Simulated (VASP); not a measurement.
# MgHgO2 (P-4m2) in VASP: settings compared

Aim: see how the results for MgHgO2 move with the level of theory and the settings. Levels: PBE, HSE06. Tasks: single point.

All numbers are computed with VASP 6.6.1; they aren't measurements. Logs are shortened: lines on timing, memory, paths and dates and some standing lists are left out, and cuts for length are marked.

**1. The cell of the first run**

Symmetry: P-4m2, No. 115, tetragonal system. The conventional cell has a = 3.388 Å, b = 3.388 Å, c = 5.039 Å, α = 90.00°, β = 90.00°, γ = 90.00°. Within 2.6 Å of Mg (site symmetry -4m2) lie 4 O at 1.98 Å. O (site symmetry 2mm) has 2 Mg at 1.98 Å and 2 Hg at 2.26 Å within 2.6 Å. Hg (site symmetry -4m2) has 4 O at 2.26 Å within 3.0 Å.

**2. Single point, PBE**

Input file INCAR:

```
  PREC = Accurate
  ENCUT = 520
  EDIFF = 1E-6
  ISMEAR = -1
  SIGMA = 0.02
  LREAL = F
  LASPH = T
  NELM = 100
  ALGO = Normal
  ISIF = 2
  LWAVE = F
  LCHARG = F
  GGA = PE
  NBANDS = 21
```

Input file KPOINTS:

```
Automatic mesh
0
Gamma
  6 6 4
```

Input file POSCAR:

```
MgHgO2
1.0
    3.3878496251      0.0000000000      0.0000000000
    0.0000000000      3.3878496251      0.0000000000
    0.0000000000      0.0000000000      5.0394973193
Mg O Hg
1 2 1
Direct
    0.0000000000      0.0000000000      0.0000000000
    0.0000000000      0.5000000000      0.2023172479
    0.5000000000      0.0000000000      0.7976827521
    0.5000000000      0.5000000000      0.5000000000
```

Potentials or basis: VASP PAW PBE potentials, release 64 (Mg, O, Hg).

Run with:

```console
$ cat potpaw_PBE.64/Mg/POTCAR potpaw_PBE.64/O/POTCAR potpaw_PBE.64/Hg/POTCAR > POTCAR
$ mpirun -np 1 vasp_std > vasp.out
```

OUTCAR:

```text
PREC = Accurate
   ENCUT = 520
   EDIFF = 1E-6
   ISMEAR = -1
   LREAL = F
   LASPH = T
   NELM = 100
   ISIF = 2
   GGA = PE

 ion  position               nearest neighbor table
   1  0.000  0.000  0.000-   2 1.98   3 1.98   2 1.98   3 1.98   4 3.48   4 3.48   4 3.48   4 3.48
                             4 3.48   4 3.48   4 3.48   4 3.48
   2  0.000  0.500  0.202-   1 1.98   1 1.98   4 2.26   4 2.26
   3  0.500  0.000  0.798-   1 1.98   1 1.98   4 2.26   4 2.26
   4  0.500  0.500  0.500-   2 2.26   3 2.26   3 2.26   2 2.26   1 3.48   1 3.48   1 3.48   1 3.48
                             1 3.48   1 3.48   1 3.48   1 3.48

  LATTYP: Found a simple tetragonal cell.
 ALAT       =     3.3878496251
 C/A-ratio  =     1.4875209578

  Lattice vectors:

 A1 = (   3.3878496251,   0.0000000000,   0.0000000000)
 A2 = (   0.0000000000,   3.3878496251,   0.0000000000)
 A3 = (   0.0000000000,   0.0000000000,   5.0394973193)

Analysis of symmetry for initial positions (statically):
=====================================================================
 Subroutine PRICEL returns:
 Original cell was already a primitive cell.

 Routine SETGRP: Setting up the symmetry group for a
 simple tetragonal supercell.

 Subroutine GETGRP returns: Found  8 space group operations
 (whereof  8 operations were pure point group operations)
 out of a pool of 16 trial point group operations.

The static configuration has the point symmetry D_2d.

Analysis of symmetry for dynamics (positions and initial velocities):
=====================================================================
 Subroutine PRICEL returns:
 Original cell was already a primitive cell.

 Routine SETGRP: Setting up the symmetry group for a
 simple tetragonal supercell.

 Subroutine GETGRP returns: Found  8 space group operations
 (whereof  8 operations were pure point group operations)
 out of a pool of 16 trial point group operations.

The dynamic configuration has the point symmetry D_2d.

 Subroutine INISYM returns: Found  8 space group operations
 (whereof  8 operations are pure point group operations),
 and found     1 'primitive' translations

----------------------------------------------------------------------------------------

                                     Primitive cell

  volume of cell :      57.8410

  direct lattice vectors                    reciprocal lattice vectors
     3.387849625  0.000000000  0.000000000     0.295172487  0.000000000  0.000000000
     0.000000000  3.387849625  0.000000000     0.000000000  0.295172487  0.000000000
     0.000000000  0.000000000  5.039497319     0.000000000  0.000000000  0.198432490

  length of vectors
     3.387849625  3.387849625  5.039497319     0.295172487  0.295172487  0.198432490

  position of ions in fractional coordinates (direct lattice)
     0.000000000  0.000000000  0.000000000
     0.000000000  0.500000000  0.202317248
     0.500000000  0.000000000  0.797682752
     0.500000000  0.500000000  0.500000000

  ion indices of the primitive-cell ions
   primitive index   ion index
                 1           1
                 2           2
                 3           3
                 4           4

----------------------------------------------------------------------------------------

 KPOINTS: Automatic mesh

Automatic generation of k-mesh.
 Grid dimensions read from file:
 generate k-points for:    6    6    4

 Generating k-lattice:

  Cartesian coordinates                     Fractional coordinates (reciprocal lattice)
     0.049195415  0.000000000  0.000000000     0.166666667  0.000000000  0.000000000
     0.000000000  0.049195415  0.000000000     0.000000000  0.166666667  0.000000000
     0.000000000  0.000000000  0.049608122     0.000000000  0.000000000  0.250000000

  Length of vectors
     0.049195415  0.049195415  0.049608122

  Shift w.r.t. Gamma in fractional coordinates (k-lattice)
     0.000000000  0.000000000  0.000000000

 Subroutine IBZKPT returns following result:
 ===========================================

 Found     30 irreducible k-points:

[... 39 lines left out ...]
  energy-cutoff  :      520.00
  volume of cell :       57.84
 maximum number of plane-waves:      1574
 NGX is ok and might be reduce to    28
   NGX = 13   NGY = 13   NGZ = 19

 number of electron      25.9999998 magnetization

 Free energy of the ion-electron system (eV)
  ---------------------------------------------------
  ext. energy  EPLUGINS =         0.00000000
  ---------------------------------------------------
  free energy    TOTEN  =       -17.11434799 eV

  energy without entropy =      -17.11375171  energy(sigma->0) =      -17.11404985

 E-fermi :   1.1977     XC(G=0): -10.0607

 val. band max:        1.1964227179   @ k =   0.0000   0.0000   0.0000
 cond. band min:       2.2638865851   @ k =   0.0000   0.0000   0.2500
 fundamental gap:      1.0674638673
 Fermi energy:         1.1976765106

 k-point     1 :       0.0000    0.0000    0.0000
  band No.  band energies     occupation
      1     -15.8112      2.00000
      2     -15.1487      2.00000
      3      -4.5966      2.00000
      4      -4.5367      2.00000
      5      -4.2039      2.00000
      6      -4.2039      2.00000
[... 13 lines left out ...]
     20      15.0649      0.00000
     21      16.6433      0.00000

 k-point     2 :       0.1667    0.0000    0.0000
  band No.  band energies     occupation
      1     -15.7297      2.00000
      2     -15.1554      2.00000
      3      -4.6084      2.00000
      4      -4.3090      2.00000
      5      -4.1766      2.00000
      6      -4.1637      2.00000
[... 13 lines left out ...]
     20      14.5519      0.00000
     21      15.5940      0.00000

 k-point     3 :       0.3333    0.0000    0.0000
  band No.  band energies     occupation
      1     -15.5325      2.00000
      2     -15.2003      2.00000
      3      -4.6609      2.00000
      4      -4.3013      2.00000
      5      -4.1197      2.00000
      6      -3.6498      2.00000
[... 13 lines left out ...]
     20      14.4590      0.00000
     21      15.8065      0.00000
[... 457 lines left out ...]
 k-point    23 :       0.3333    0.0000    0.5000
  band No.  band energies     occupation
      1     -15.4332      2.00000
      2     -15.2918      2.00000
      3      -4.5847      2.00000
      4      -4.2941      2.00000
      5      -4.1660      2.00000
      6      -3.6635      2.00000
[... 13 lines left out ...]
     20      15.0207      0.00000
     21      15.4327      0.00000

 k-point    24 :       0.5000    0.0000    0.5000
  band No.  band energies     occupation
      1     -15.3337      2.00000
      2     -15.3110      2.00000
      3      -4.5204      2.00000
      4      -4.1259      2.00000
      5      -3.9699      2.00000
      6      -3.8949      2.00000
[... 13 lines left out ...]
     20      14.7483      0.00000
     21      15.0624      0.00000

 [... further k-points ...]

------------------------ aborting loop because EDIFF is reached ----------------------------------------

  FORCE on cell =-STRESS in cart. coord.  units (eV):
  Direction    XX          YY          ZZ          XY          YZ          ZX
  --------------------------------------------------------------------------------------
  -------------------------------------------------------------------------------------
  Total        1.5418569      1.5418569      1.6103851      0.0000000      0.0000000      0.0000000
  in kB       42.7089787     42.7089787     44.6071900      0.0000000      0.0000000      0.0000000
  external PRESSURE =      43.3417158 kB  Pullay stress =       0.0000000 kB

 VOLUME and BASIS-vectors are now :
 -----------------------------------------------------------------------------
  energy-cutoff  :      520.00
  volume of cell :       57.84
      direct lattice vectors                 reciprocal lattice vectors
     3.387849625  0.000000000  0.000000000     0.295172487  0.000000000  0.000000000
     0.000000000  3.387849625  0.000000000     0.000000000  0.295172487  0.000000000
     0.000000000  0.000000000  5.039497319     0.000000000  0.000000000  0.198432490

 POSITION                                       TOTAL-FORCE (eV/Angst)
 -----------------------------------------------------------------------------------
      0.00000      0.00000      0.00000         0.000000     -0.000000      0.000000
      0.00000      1.69392      1.01958         0.000000     -0.000000     -0.174534
      1.69392      0.00000      4.01992         0.000000     -0.000000      0.174534
      1.69392      1.69392      2.51975        -0.000000      0.000000      0.000000
 -----------------------------------------------------------------------------------
    total drift:                                0.000000      0.000000      0.000000

  FREE ENERGIE OF THE ION-ELECTRON SYSTEM (eV)
  ---------------------------------------------------
  free  energy   TOTEN  =       -17.1143479871 eV

  energy  without entropy=      -17.1137517120  energy(sigma->0) =      -17.11404985
```

Run time: 22 s. Hardware: 1 thread of AMD EPYC 9R14 (Zen 4), shared host; peak memory 0.17 GiB.

What came out:

```
Free energy   : -17.1143 eV
Pressure      : 4.3 GPa
Largest force : 0.175 eV/Å
```

Forces on the atoms (eV/Å):
```
Mg   0.000  0.000  0.000
O    0.000  0.000 -0.175
O    0.000  0.000  0.175
Hg   0.000  0.000  0.000
```

Caveat: spin-orbit coupling is left out, which moves the levels of the heavy elements.

**3. Single point, PBE**

Input file INCAR:

```
ALGO = Normal
EDIFF = 1E-7
ENCUT = 520
GGA = PE
ISIF = 2
ISMEAR = 1
LASPH = T
LCHARG = F
LREAL = F
LWAVE = F
NBANDS = 21
NELM = 100
PREC = Accurate
SIGMA = 0.2
```

Input file KPOINTS:

```
k-points
0
Gamma
  6 6 4
```

POSCAR is that of step 2.

Potentials or basis: VASP PAW PBE potentials, release 64 (Mg, O, Hg).

Run with:

```console
$ cat potpaw_PBE.64/Mg/POTCAR potpaw_PBE.64/O/POTCAR potpaw_PBE.64/Hg/POTCAR > POTCAR
$ mpirun -np 1 vasp_std > vasp.out
```

Wall time 23 s (1 thread of AMD EPYC 9R14 (Zen 4), shared host); peak memory 0.17 GiB.

Results (log left out):

```yaml
Free_energy: -17.1107 eV
Pressure: 4.3 GPa
Largest_force: 0.171 eV/Å
Band_gap_on_the_k_mesh: 0.02 eV, direct
```

Forces in eV/Å, atoms in the order of the input:
```
Mg   0.000  0.000  0.000
O    0.000  0.000 -0.171
O    0.000  0.000  0.171
Hg   0.000  0.000  0.000
```

Stress tensor (GPa, compression positive):
```
4.26 0.00 0.00
0.00 4.26 0.00
0.00 0.00 4.43
```

Levels at points of the mesh, in eV from the valence-band top:
```
           k point  band 9  band 10  band 11  band 12  band 13  band 14  band 15  band 16  band 17  band 18
(0.00, 0.00, 0.00)   -1.96    -1.96    -1.00     0.00     0.00     0.02     5.99     9.06    11.02    12.24
(0.50, 0.00, 0.00)   -2.77    -1.76    -1.55    -1.32    -0.33     3.61     4.98     9.26     9.58    10.23
(0.50, 0.50, 0.00)   -2.40    -2.05    -1.56    -1.39    -1.39     5.13     5.15     5.15     9.94    11.56
(0.00, 0.00, 0.50)   -1.62    -1.62    -1.47    -0.28    -0.28     2.25     4.28     9.43    11.67    12.06
(0.50, 0.00, 0.50)   -3.78    -1.33    -0.81    -0.74    -0.21     3.00     5.15     7.88     8.68    12.07
(0.50, 0.50, 0.50)   -2.63    -2.45    -1.93    -1.93    -1.49     5.43     6.70     6.70     9.80    10.29
```

Caveat: spin-orbit coupling is left out, which moves the levels of the heavy elements.

**4. Single point, HSE06**

POSCAR is that of step 3.

Input file INCAR.step1:

```
SYSTEM = MgHgO2
PREC = Accurate ; ENCUT = 520
EDIFF = 1E-5 ; ISMEAR = -1
SIGMA = 0.02 ; LREAL = .False.
LASPH = .True. ; NELM = 100
ALGO = Normal ; ISIF = 2
LWAVE = .True. ; LCHARG = .False.
GGA = PE ; NBANDS = 21
```

Input file INCAR.step2:

```
SYSTEM = MgHgO2
PREC = Accurate ; ENCUT = 520
EDIFF = 1E-7 ; ISMEAR = -1
SIGMA = 0.02 ; LREAL = .False.
LASPH = .True. ; NELM = 100
ALGO = Normal ; ISIF = 2
LWAVE = .False. ; LCHARG = .False.
GGA = PE ; LHFCALC = .True.
HFSCREEN = 0.2079 ; PRECFOCK = Normal
ISTART = 1 ; NBANDS = 21
```

Input file KPOINTS:

```
regular mesh
0
Gamma
  4 4 2
  0 0 0
```

Run with:

```console
$ cat potpaw_PBE.64/Mg/POTCAR potpaw_PBE.64/O/POTCAR potpaw_PBE.64/Hg/POTCAR > POTCAR
$ cp INCAR.step1 INCAR
$ mpirun -np 1 vasp_std > vasp.out
$ cp INCAR.step2 INCAR
$ mpirun -np 1 vasp_std > vasp.out
```

It took 15 min on 1 thread of Intel Xeon Platinum 8259CL at 2.50GHz (Skylake/Cascade Lake), shared host; peak memory 0.3 GiB.

The run converged. Its results:

```
Free energy            : -21.3988 eV
Pressure               : 0.1 GPa
Largest force          : 0.124 eV/Å
Band gap on the k mesh : 1.23 eV, direct
```

Forces on the atoms (eV/Å):
```
Mg   0.000  0.000  0.000
O    0.000  0.000  0.124
O    0.000  0.000 -0.124
Hg   0.000  0.000  0.000
```

Stress tensor (GPa, compression positive):
```
 0.32  0.00  0.00
 0.00  0.32  0.00
 0.00  0.00 -0.40
```

Levels at points of the mesh, in eV from the valence-band top:
```csv
k point,band 9,band 10,band 11,band 12,band 13,band 14,band 15,band 16,band 17,band 18
"(0.00, 0.00, 0.00)",-2.21,-2.21,-1.01,0.00,0.00,1.23,7.41,10.93,12.56,13.99
"(0.50, 0.00, 0.00)",-3.06,-1.88,-1.70,-1.57,-0.32,5.15,6.36,10.89,11.11,12.01
"(0.50, 0.50, 0.00)",-2.75,-2.34,-1.64,-1.48,-1.48,6.50,6.50,6.90,11.38,13.36
"(0.00, 0.00, 0.50)",-1.87,-1.87,-1.55,-0.29,-0.29,3.58,5.68,11.05,13.27,13.81
"(0.50, 0.00, 0.50)",-4.17,-1.59,-0.93,-0.76,-0.20,4.53,6.55,9.56,10.32,13.71
"(0.50, 0.50, 0.50)",-2.81,-2.60,-2.01,-2.01,-1.79,7.23,8.17,8.17,11.25,11.92
```

Caveat: the k points lie up to 0.62 Å⁻¹ apart; the PAW data sets were made with another functional, which shifts forces and pressure a little; spin-orbit coupling is left out, which moves the levels of the heavy elements.

**5. Single point, PBE**

Input file INCAR:

```
ALGO = Normal
EDIFF = 1E-6
ENCUT = 600
GGA = PE
GGA_COMPAT = F
ISIF = 2
ISMEAR = 1
LASPH = T
LCHARG = F
LREAL = F
LWAVE = F
NBANDS = 29
NELM = 120
PREC = Accurate
SIGMA = 0.2
```

Input file KPOINTS:

```
k-points
0
Gamma
  6 6 4
```

POSCAR is that of step 4.

Potentials or basis: VASP PAW PBE potentials, release 64 (Mg_sv, O, Hg_sv_GW).

Run with:

```console
$ cat potpaw_PBE.64/Mg_sv/POTCAR potpaw_PBE.64/O/POTCAR potpaw_PBE.64/Hg_sv_GW/POTCAR > POTCAR
$ mpirun -np 1 vasp_std > vasp.out
```

Wall time 49 s (1 thread of Intel Xeon Platinum 8375C at 2.90GHz (Ice Lake), shared host); peak memory 0.23 GiB.

Results (log left out):

| Quantity | Value |
| --- | --- |
| Free energy | -17.1661 eV |
| Pressure | 3.8 GPa |
| Largest force | 0.044 eV/Å |

Forces on the atoms (eV/Å):
```
Mg   0.000  0.000  0.000
O    0.000  0.000 -0.044
O    0.000  0.000  0.044
Hg   0.000  0.000  0.000
```

Stress tensor (GPa, compression positive):
```
3.88 0.00 0.00
0.00 3.88 0.00
0.00 0.00 3.77
```

Levels at points of the mesh, in eV from the Fermi level:
```
           k point  band 19  band 20  band 21  band 22  band 23  band 24
(0.00, 0.00, 0.00)    -1.02    -0.02    -0.02     0.00     5.98     9.07
(0.50, 0.00, 0.00)    -1.56    -1.33    -0.35     3.58     4.97     9.25
(0.50, 0.50, 0.00)    -1.57    -1.40    -1.40     5.11     5.15     5.15
(0.00, 0.00, 0.50)    -1.48    -0.30    -0.30     2.21     4.28     9.41
(0.50, 0.00, 0.50)    -0.83    -0.75    -0.24     2.98     5.14     7.85
(0.50, 0.50, 0.50)    -1.94    -1.94    -1.49     5.41     6.70     6.70
```

Caveat: the cutoff is under 1.25 times the usual one of these potentials, so pressure, stress and relaxed cells hold a basis-set (Pulay) error; spin-orbit coupling is left out, which moves the levels of the heavy elements.

**6. Single point, PBE**

Input file INCAR:

```
  PREC = Accurate
  ENCUT = 600
  EDIFF = 1E-6
  ISMEAR = -1
  SIGMA = 0.02
  LREAL = F
  LASPH = T
  NELM = 120
  ALGO = Normal
  ISIF = 2
  LWAVE = F
  LCHARG = F
  GGA = PE
  NBANDS = 29
  GGA_COMPAT = F
```

Input file KPOINTS:

```
Automatic mesh
0
Gamma
  6 6 4
```

POSCAR is that of step 5.

Potentials or basis: VASP PAW PBE potentials, release 64 (Mg_sv, O, Hg_sv_GW).

Run with:

```console
$ cat potpaw_PBE.64/Mg_sv/POTCAR potpaw_PBE.64/O/POTCAR potpaw_PBE.64/Hg_sv_GW/POTCAR > POTCAR
$ mpirun -np 1 vasp_std > vasp.out
```

Run time: 38 s. Hardware: 1 thread of Intel Xeon Platinum 8559C (Emerald Rapids), shared host; peak memory 0.22 GiB.

It converged, with:

```yaml
Free_energy: -17.1698 eV
Pressure: 3.9 GPa
Largest_force: 0.047 eV/Å
```

Forces in eV/Å, atoms in the order of the input:
```
Mg   0.000  0.000  0.000
O    0.000  0.000 -0.047
O    0.000  0.000  0.047
Hg   0.000  0.000  0.000
```

Stress tensor (GPa, compression positive):
```
3.89 0.00 0.00
0.00 3.89 0.00
0.00 0.00 3.80
```

Levels at points of the mesh, in eV from the Fermi level:
```tsv
k point	band 17	band 18	band 19	band 20	band 21	band 22	band 23	band 24	band 25	band 26
(0.00, 0.00, 0.00)	-1.98	-1.98	-1.02	-0.02	-0.02	0.00	5.98	9.07	11.00	12.18
(0.50, 0.00, 0.00)	-2.78	-1.78	-1.56	-1.33	-0.36	3.58	4.97	9.25	9.54	10.21
(0.50, 0.50, 0.00)	-2.40	-2.06	-1.58	-1.40	-1.40	5.11	5.15	5.15	9.94	11.51
(0.00, 0.00, 0.50)	-1.64	-1.64	-1.48	-0.30	-0.30	2.20	4.27	9.41	11.63	12.01
(0.50, 0.00, 0.50)	-3.79	-1.35	-0.83	-0.75	-0.24	2.97	5.13	7.85	8.67	12.02
(0.50, 0.50, 0.50)	-2.64	-2.46	-1.94	-1.94	-1.50	5.41	6.69	6.69	9.79	10.24
```

Caveat: the cutoff is under 1.25 times the usual one of these potentials, so pressure, stress and relaxed cells hold a basis-set (Pulay) error; spin-orbit coupling is left out, which moves the levels of the heavy elements.

**7. Overview**

```csv
level,potentials or basis,k mesh,cutoff (eV),smearing,grid for exact exchange (PRECFOCK),screening parameter,second run,gap on the mesh (eV),pressure (GPa),largest force (eV/Å)
PBE,"VASP PAW PBE potentials, release 64 (Mg, O, Hg)",6 × 6 × 4,520,fermi-dirac 0.02 eV,-,-,-,-,4.3,0.17
PBE,"VASP PAW PBE potentials, release 64 (Mg, O, Hg)",6 × 6 × 4,520,methfessel-paxton 0.2 eV,-,-,-,0.02,4.3,0.17
HSE06,"VASP PAW PBE potentials, release 64 (Mg, O, Hg)",4 × 4 × 2,520,fermi-dirac 0.02 eV,Normal,0.2079 1/Å,-,1.23,0.1,0.12
PBE,"VASP PAW PBE potentials, release 64 (Mg_sv, O, Hg_sv_GW)",6 × 6 × 4,600,methfessel-paxton 0.2 eV,-,-,valence_matched,-,3.8,0.04
PBE,"VASP PAW PBE potentials, release 64 (Mg_sv, O, Hg_sv_GW)",6 × 6 × 4,600,fermi-dirac 0.02 eV,-,-,valence_matched,-,3.9,0.05
```

Alike in all rows: task single point; no spin polarisation; cell as given.

Caveats: some runs use coarse meshes; spin-orbit coupling is left out, which moves the levels of the heavy elements; the cutoff is under 1.25 times the usual one of these potentials, so pressure, stress and relaxed cells hold a basis-set (Pulay) error (some runs); the PAW data sets were made with another functional, which shifts forces and pressure a little (some runs).

Absolute energies hang on the potentials; compare differences alone.

A second look at the settings:

A setting needs another look in some of the VASP runs behind these results. With these potentials the plane-wave cutoff is too low for an accurate stress. An incomplete basis shows most in the stress, where it acts as a false pressure (Pulay stress), and so also in a relaxed cell. The usual choice for stresses is about 1.3 times the largest ENMAX.

Each run in the table below was done again with the change shown and all else as before. No other runs are compared here.

| run | change | quantity | first run | second run |
| --- | --- | --- | --- | --- |
| MgHgO2, PBE, 6×6×4 mesh, Mg_sv Hg_sv_GW, ISMEAR 1, SIGMA 0.2 | ENCUT 600 → 650 | pressure (GPa) | 3.84 | 3.63 |
| MgHgO2, PBE, 6×6×4 mesh, Mg_sv Hg_sv_GW, ISMEAR -1, SIGMA 0.02 | ENCUT 600 → 650 | pressure (GPa) | 3.86 | 3.65 |

As far as this setting goes, the second runs' values are the better ones. The other settings and the input cells are as before, and weren't tested. What the text above works out from the first values needs another look.

All runs used VASP 6.6.1, the later ones in a build with local bug fixes that don't change this comparison. The second runs took 33 s to 47 s each on one core of an Intel Xeon, on a shared host.
